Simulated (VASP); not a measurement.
# BeSn with PBE + D4: from relaxation to properties, part 3 of 4

Aim: relax BeSn, then compute properties on the relaxed cell. The cell is invented: it takes the structure of a Materials Project entry for MgZr (space group 123 there), with all of its atoms replaced by other elements, volume scaled by an estimate. It may not be a known or stable phase.

VASP 6.6.1, plane waves and PAW; the level of theory is named at each step.

So far. Step 4 (Second relaxation): It ends with forces that vanish by symmetry and a pressure of 0.03 GPa. Step 5 (Density, ELF and potential (PBE + D4)): In this run the pressure is 0.13 GPa, small enough to go on; single stress components reach 0.22 GPa. The relaxed cell has a = 3.042, c = 3.799 Å (conventional setting).

The structure was built from a prototype and need not be the compound's stable phase.

## Step 6: Band structure (PBE + D4)

Level of this step: PBE with D4; plane waves and PAW (Sn_d, Be); invented cell (VASP).

Levels along the symmetry lines show where the bands peak and cross; KPOINTS_OPT computes them in the converged potential.

The input, INCAR:

```
SYSTEM = BeSn
PREC = Accurate
ENCUT = 400
EDIFF = 1E-06
NELM = 100
ISMEAR = -1
SIGMA = 0.05
LREAL = .FALSE.
ALGO = Normal
GGA = PE
IVDW = 13
LORBIT = 11
LWAVE = .FALSE.
LCHARG = .FALSE.
```

The input, POSCAR:

```
BeSn
1.0
    3.0423725544      0.0000000000      0.0000000000
    0.0000000000      3.0423725544      0.0000000000
    0.0000000000      0.0000000000      3.7991708654
Sn Be
1 1
Direct
    0.5000000000      0.5000000000      0.5000000000
    0.0000000000      0.0000000000      0.0000000000
```

The input, KPOINTS:

```
Automatic mesh
0
Gamma
7 7 6
0 0 0
```

The input, KPOINTS_OPT:

```
Line mode
16
Line-mode
Reciprocal
  0.00000000   0.00000000   0.00000000 GAMMA
  0.00000000   0.50000000   0.00000000 X

  0.00000000   0.50000000   0.00000000 X
  0.50000000   0.50000000   0.00000000 M

  0.50000000   0.50000000   0.00000000 M
  0.00000000   0.00000000   0.00000000 GAMMA

  0.00000000   0.00000000   0.00000000 GAMMA
  0.00000000   0.00000000   0.50000000 Z

  0.00000000   0.00000000   0.50000000 Z
  0.00000000   0.50000000   0.50000000 R

  0.00000000   0.50000000   0.50000000 R
  0.50000000   0.50000000   0.50000000 A

  0.50000000   0.50000000   0.50000000 A
  0.00000000   0.00000000   0.50000000 Z

  0.00000000   0.50000000   0.00000000 X
  0.00000000   0.50000000   0.50000000 R

  0.50000000   0.50000000   0.00000000 M
  0.50000000   0.50000000   0.50000000 A
```

The projector-augmented-wave data sets are Sn_d and Be (PBE family, release 64).

On the command line:

```bash
$ mpirun -np 1 vasp_std
```

Output:

```text
[... set-up lines as in an earlier step ...]
 entering main loop
       N       E                     dE             d eps       ncg     rms          rms(c)
[... 10 cycles as in an earlier step ...]
   1 F= -.69078078E+01 E0= -.69039434E+01  d E =-.772888E-02
 Start KPOINTS_OPT (optional k-point list driver)
k-point batch [1-40\144]
       N       E                     dE             ncg
DAV:   1    -0.113040327574E+04   -0.18085E+05      964
DAV:   2    -0.414435884982E+04   -0.30140E+04     1004
DAV:   3    -0.433460911844E+04   -0.19025E+03     1160
DAV:   4    -0.433950308973E+04   -0.48940E+01     1168
DAV:   5    -0.433969839483E+04   -0.19531E+00     1256
DAV:   6    -0.433970673757E+04   -0.83427E-02     1344
DAV:   7    -0.433970715529E+04   -0.41773E-03     1240
DAV:   8    -0.433970716003E+04   -0.47388E-05      888
DAV:   9    -0.433970716017E+04   -0.14121E-06      764
[...]
k-point batch [121-144\144]
       N       E                     dE             ncg
DAV:   1     0.620161987273E+04   -0.15707E+05      580
DAV:   2     0.441640679843E+04   -0.17852E+04      584
DAV:   3     0.428923914293E+04   -0.12717E+03      716
DAV:   4     0.428674512681E+04   -0.24940E+01      740
DAV:   5     0.428666861576E+04   -0.76511E-01      696
DAV:   6     0.428666534026E+04   -0.32755E-02      784
DAV:   7     0.428666529410E+04   -0.46156E-04      712
DAV:   8     0.428666529374E+04   -0.36433E-06      500
```

Run time: 11 s. Hardware: 1 MPI rank of Intel Xeon 6975P-C (Granite Rapids), shared host; peak memory 0.14 GiB.

Parts of OUTCAR (step 6):

```text
   NELECT =      16.0000    total number of electrons

 E-fermi :   8.2795

  DFT-D4 for vdW energy calculation

  Edisp (eV):   -0.62388

[... 20 parts as in an earlier step ...]

[... 2 further parts left out ...]
```

Spin-orbit coupling is off here; it can split and shift levels that hold much weight on Sn by tenths of an eV or more.

The electronic bands at the labelled points (eV, zero at the Fermi level; # counts the bands kept in this run):

```tsv
point	#1	#2	#3	#4	#5
Γ	-11.74	-2.16	0.87	2.88	2.88
0.47 of the way	-10.86	-1.79	-1.15	1.49	3.82
X	-8.31	-6.58	2.18	2.29	3.40
0.53 of the way	-7.14	-5.51	0.88	2.04	2.99
M	-4.17	-3.94	-3.94	-0.81	3.85
0.53 of the way	-9.97	-1.36	-0.46	-0.19	2.16
Γ	-11.74	-2.16	0.87	2.88	2.88
0.53 of the way	-11.14	-5.40	3.69	3.69	4.95
Z	-10.31	-7.30	5.43	5.43	5.88
0.53 of the way	-9.11	-6.22	-0.76	0.87	6.04
R	-6.52	-5.28	-4.41	-2.28	6.70
0.47 of the way	-5.63	-4.30	-3.43	-1.72	3.91
A	-2.59	-1.81	-1.81	-0.22	-0.22
0.47 of the way	-7.91	-5.12	0.40	0.52	1.30
Z	-10.31	-7.30	5.43	5.43	5.88
jump to X	-8.31	-6.58	2.18	2.29	3.40
0.53 of the way	-7.63	-6.01	-2.10	-0.66	6.52
R	-6.52	-5.28	-4.41	-2.28	6.70
jump to M	-4.17	-3.94	-3.94	-0.81	3.85
0.53 of the way	-3.53	-3.15	-3.15	-0.40	2.13
A	-2.59	-1.81	-1.81	-0.22	-0.22
```

Of the projections kept (Sn, Be), the largest for each band there, as a share of the weight inside these atoms' spheres; weight between the spheres isn't counted:

```tsv
point	#1	#2	#3	#4	#5
Γ	Sn 0.85	Sn 0.65	Sn 0.53	Sn 0.52	Sn 0.52
X	Sn 0.91	Sn 0.66	Sn 1.00	Be 0.76	Sn 0.51
M	Sn 1.00	Sn 0.74	Sn 0.74	Be 0.74	Be 1.00
Γ	Sn 0.85	Sn 0.65	Sn 0.53	Sn 0.52	Sn 0.52
Z	Sn 0.93	Be 0.51	Be 0.88	Be 0.88	Sn 1.00
R	Sn 1.00	Sn 0.80	Sn 0.61	Be 0.81	Be 1.00
```

The electronic bands as a text plot (rows in eV, shown from -8.0 to 6.7 only):

```
    6.4 |                        *    ****               ***
    5.8 |                       * * **                  *
    5.2 |                         **      *           *
    4.6 |   **                   * *
    3.9 |           **         **          *         * *    *
    3.3 | **  ***  *  *        *                             *
    2.7 |*    * ***     *    **     *               *         *
    2.1 |   ** * **    * ** *       *               *  *
    1.5 |  *  *            *  *      *      *     **           *
    0.9 |**       *     *  ***                     *    *
    0.3 |    *     *      *          *          ***     *       *
   -0.3 |   *       ***  *            *      *** *       *    **
   -1.0 |  *              *                 ** ***          **
   -1.6 | **       *    ** *           *   * ****        **
   -2.2 |*             **   **        * *** * *            *    *
   -2.8 |           * *       *              ** *         *    **
   -3.4 |   *        * *                   **  *              **
   -4.0 |           ***                *  ** *   *         ***
   -4.6 |    *     * *         *        *** *   *
   -5.2 |         * *                  ***        *        *
   -5.9 |        * *  *         *     *   **       *     **
   -6.5 |     ***                    *  **       *  *  **  *
   -7.1 |         *              ****                **   *
   -7.7 |        *     *               *          *      *
         Γ     X     M       Γ    Z     R     A       Z|X  R|M  A
```

There is no gap at this level.

## Step 7: Total and projected DOS (PBE + D4)

Here the states are counted by energy and projected on the atoms. The mesh is finer than in the run before.

Changes to INCAR since step 6:

```diff
@@ -5,3 +5,3 @@
 NELM = 100
-ISMEAR = -1
+ISMEAR = -5
 SIGMA = 0.05
@@ -14 +14,2 @@
 LCHARG = .FALSE.
+NEDOS = 2001
```

POSCAR is that of step 6.

The input, KPOINTS:

```
Automatic mesh
0
Gamma
11 11 9
0 0 0
```

On the command line:

```bash
$ mpirun -np 1 vasp_std
```

Output:

```text
[... set-up lines as in an earlier step ...]
 entering main loop
       N       E                     dE             d eps       ncg     rms          rms(c)
DAV:   1     0.771259751856E+02    0.77126E+02   -0.76311E+03  2568   0.164E+03
DAV:   2    -0.114852571957E+01   -0.78275E+02   -0.75301E+02  2604   0.316E+02
DAV:   3    -0.619595156960E+01   -0.50474E+01   -0.49515E+01  3064   0.791E+01
DAV:   4    -0.630529891120E+01   -0.10935E+00   -0.10954E+00  2960   0.128E+01
DAV:   5    -0.630879251616E+01   -0.34936E-02   -0.35087E-02  3240   0.226E+00    0.226E+00
DAV:   6    -0.627037977867E+01    0.38413E-01   -0.49044E-02  3580   0.381E+00    0.126E+00
DAV:   7    -0.626076375276E+01    0.96160E-02   -0.17066E-02  3704   0.204E+00    0.284E-01
DAV:   8    -0.625994490106E+01    0.81885E-03   -0.13581E-03  3000   0.573E-01    0.284E-02
DAV:   9    -0.625994161978E+01    0.32813E-05   -0.58320E-05  3120   0.108E-01    0.172E-02
DAV:  10    -0.625994394296E+01   -0.23232E-05   -0.26684E-06  2816   0.222E-02    0.307E-03
DAV:  11    -0.625994363291E+01    0.31005E-06   -0.33443E-07  1772   0.964E-03
   1 F= -.68838208E+01 E0= -.68838208E+01  d E =0.000000E+00
 -----------------------------------------------------------------------------
|                                                                             |
|           W    W    AA    RRRRR   N    N  II  N    N   GGGG   !!!           |
|           W    W   A  A   R    R  NN   N  II  NN   N  G    G  !!!           |
|           W    W  A    A  R    R  N N  N  II  N N  N  G       !!!           |
|           W WW W  AAAAAA  RRRRR   N  N N  II  N  N N  G  GGG   !            |
|           WW  WW  A    A  R   R   N   NN  II  N   NN  G    G                |
|           W    W  A    A  R    R  N    N  II  N    N   GGGG   !!!           |
|                                                                             |
|     Tetrahedron method does not include variations of the Fermi             |
|     occupations, so forces and stress will be inaccurate. We suggest        |
|     using a different smearing scheme ISMEAR = 1 or 2 for metals in         |
|     relaxations.                                                            |
|                                                                             |
 -----------------------------------------------------------------------------
```

Run time: 9 s. Hardware: 1 MPI rank; peak memory 0.15 GiB.

Parts of OUTCAR (step 7):

```text
   k-points           NKPTS =    105   k-points in BZ     NKDIM =    105   number of bands    NBANDS=     12

   NELECT =      16.0000    total number of electrons

 E-fermi :   8.2467

 k-point     1 :       0.0000    0.0000    0.0000
  band No.  band energies     occupation
    ...
      3     -13.2119      2.00000
      4     -13.2119      2.00000
      5     -13.1977      2.00000
      6      -3.4630      2.00000
      7       6.1226      2.00000
      8       9.1514      0.00000
      9      11.1583      0.00000
     10      11.1583      0.00000
     11      15.5108      0.00000
     12      15.9200      0.00000

  DFT-D4 for vdW energy calculation

  Edisp (eV):   -0.62388

  Total       0.23744     0.23744    -0.66140     0.00000     0.00000     0.00000
  in kB      10.81818    10.81818   -30.13439     0.00000     0.00000     0.00000
  external pressure =       -2.83 kB  Pullay stress =        0.00 kB

  FREE ENERGIE OF THE ION-ELECTRON SYSTEM (eV)
  ---------------------------------------------------
  free  energy   TOTEN  =        -6.8838208206 eV

  energy  without entropy=       -6.8838208206  energy(sigma->0) =       -6.88382082

[... 7 parts as in an earlier step ...]

[... 10 further parts left out ...]
```

With tetrahedra the forces and stress of a metal are not exact derivatives of the energy.

Numbers from this step:

```
SCF cycles                                           : 11
irreducible k-points                                 : 105
free energy (TOTEN)                                  : -6.884 eV
Fermi energy                                         : 8.247 eV
pressure                                             : -0.2833 GPa
DOS at the Fermi level, one point of the energy grid : 0.8278 states/eV/cell
```

The density of states has structure finer than the step of the table below, so its rows give means over 0.5 eV, whole bins alone (the curve runs from -12.0 to 0.928 eV). Peaks (eV: height): total -4.87: 0.731, -1.43: 0.860, -0.47: 0.919, 0.12: 0.959; Sn p -4.87: 0.184, -3.80: 0.192, -1.43: 0.184, 0.24: 0.167; Be p 0.12: 0.149; Sn s -8.40: 0.231, -1.43: 0.118; Be s -10.24: 0.018, -5.08: 0.0551, -1.84: 0.0621, -0.40: 0.0817.

States under -12.0 eV and over 0.9 eV are left out. Table of density of states by energy, zero at the Fermi level; means over each step; values in states/eV/cell:

```tsv
energy (eV)	total	Sn p	Be p	Sn s	Be s	Sn d
-11.5	0.0867	8.4e-4	3.6e-4	0.0394	0.00668	1.1e-4
-11.0	0.215	0.00440	0.00203	0.0971	0.0148	3.5e-4
-10.5	0.311	0.00945	0.00519	0.142	0.0175	8.6e-4
-10.0	0.383	0.0155	0.00874	0.177	0.0172	0.00142
-9.5	0.387	0.0209	0.00986	0.175	0.0160	0.00178
-9.0	0.395	0.0251	0.0115	0.177	0.0142	0.00232
-8.5	0.444	0.0296	0.0149	0.201	0.0130	0.00348
-8.0	0.432	0.0317	0.0154	0.198	0.0103	0.00381
-7.5	0.370	0.0309	0.0132	0.171	0.00719	0.00341
-7.0	0.358	0.0375	0.0114	0.151	0.0124	0.00321
-6.5	0.320	0.0442	0.0102	0.102	0.0210	0.00266
-6.0	0.412	0.0789	0.0135	0.0807	0.0386	0.00380
-5.5	0.490	0.107	0.0210	0.0689	0.0463	0.00575
-5.0	0.660	0.160	0.0380	0.0688	0.0534	0.00898
-4.5	0.655	0.164	0.0439	0.0549	0.0495	0.0109
-4.0	0.707	0.183	0.0563	0.0512	0.0458	0.0132
-3.5	0.674	0.176	0.0579	0.0465	0.0394	0.0146
-3.0	0.662	0.171	0.0569	0.0557	0.0365	0.0166
-2.5	0.620	0.160	0.0551	0.0589	0.0322	0.0167
-2.0	0.681	0.167	0.0623	0.0713	0.0387	0.0212
-1.5	0.758	0.162	0.0676	0.0867	0.0593	0.0294
-1.0	0.699	0.134	0.0706	0.0651	0.0648	0.0315
-0.5	0.856	0.157	0.102	0.0701	0.0731	0.0432
0.0	0.850	0.145	0.111	0.0664	0.0694	0.0478
0.5	0.826	0.145	0.114	0.0613	0.0651	0.0464
```

The finer mesh and the other smearing move the Fermi level by -0.03 eV from the 7×7×6 run, a small shift, which tests the Fermi level alone. Of the states within 0.3 eV of the Fermi level, the largest shares in the PAW spheres are Sn p 17 %, Be p 13 % and Be s 8 %. The rest lies in smaller channels or between the spheres.

[end of part 3 of 4]

[Lines on the potential files, build, host, timing and source positions are cut from VASP's logs without a mark.]

[Logs are printed without paths, hosts, clocks, repeated set-up lines and the standing remarks that a program may print on its own settings, such as how far it seeks lower states.]

[Hosts, paths, dates, database ids (printed as entryN), source tags and the programs' standing remarks are cut or masked in the printed files.]

[In band tables of VASP the shares of atoms and orbitals are scaled to a sum of 1 inside the atoms' spheres.]
